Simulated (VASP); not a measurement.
SiGeB:

```
Si Ge B
1.0
     4.45191    0.00000    0.00000
    -2.22596    3.85547    0.00000
     0.00000    0.00000    4.75552
Si Ge B
2 2 2
Direct
  0.33333 0.66667 0.00000
  0.66667 0.33333 0.00000
  0.33333 0.66667 0.50000
  0.66667 0.33333 0.50000
  0.00000 0.00000 0.50000
  0.00000 0.00000 0.00000
```

- Program: VASP 6.6.1
- Task: relaxation of cell and atoms
- Functional: PBE
- Potentials or basis: VASP PAW PBE potentials, release 64 (Si, Ge_d, B)
- Cutoff: 600 eV
- k mesh: 12 × 12 × 8
- Occupations: gaussian, width 0.1 eV
- Spin: no spin polarisation

At the start: pressure -0.3 GPa; volume 13.60 Å³/atom.

Question: How do energy, volume and symmetry change on relaxing?

Answer: Over 4 steps the energy falls by 6.4 meV/atom and the volume is 13.52 Å³/atom (-0.7 %); space group P6/mmm (No. 191, to 0.05 Å).

Step by step:
```csv
step,energy change (eV),largest force (eV/Å),pressure (GPa),volume (Å³)
1,0.0000,0.0000,-0.32,81.62
2,-0.0358,0.0000,-0.23,81.27
3,-0.0381,0.0000,-0.28,81.36
4,-0.0383,0.0000,0.03,81.09
```

Final structure:
```
Si Ge B
1.0
     4.40160    0.00000    0.00000
    -2.20080    3.81189    0.00000
     0.00000    0.00000    4.83311
Si Ge B
2 2 2
Direct
  0.33333 0.66667 0.00000
  0.66667 0.33333 0.00000
  0.33333 0.66667 0.50000
  0.66667 0.33333 0.50000
  0.00000 0.00000 0.50000
  0.00000 0.00000 0.00000
```

Run time: the PBE cell relaxation behind this (6 atoms in its input) took 3.7 min of wall time on one MPI rank of Intel Xeon 6975P-C (Granite Rapids). Launch command: `mpirun -np 1 vasp_std > vasp.out`. The host was shared with other jobs, which can slow a run.

Follow-up:

There is a warning in the output of the VASP run above:

```
Your highest band is occupied at some k-points! Unless you are
performing a calculation for an insulator or semiconductor, without
unoccupied bands, you have included TOO FEW BANDS!! Please increase
the parameter NBANDS in file INCAR to ensure that the highest band
is unoccupied at all k-points. It is always recommended to include
a few unoccupied bands to accelerate the convergence of
molecular-dynamics runs (even for insulators or semiconductors),
since the presence of unoccupied bands improves wavefunction
prediction and helps to suppress 'band-crossings'.
```

With 25 bands the highest one wasn't always empty. A run without an empty band can't tell whether further states should be occupied, and if they should, its results are off.

The run was repeated with this line in the INCAR, and nothing else changed:

```
NBANDS = 35
```

The warning no longer appears.

|  | first run | second run |
| --- | --- | --- |
| relaxed volume per atom (Å³) | 13.52 | 13.51 |
| relaxed length of the first cell vector (Å) | 4.402 | 4.399 |
| relaxed length of the third cell vector (Å) | 4.833 | 4.839 |

Here the values hardly move, which could only be known by checking.

Both runs used VASP 6.6.1, the later one in a build with local bug fixes. The second took 8.2 min on one core of an Intel Xeon 6975P-C, on a shared host.
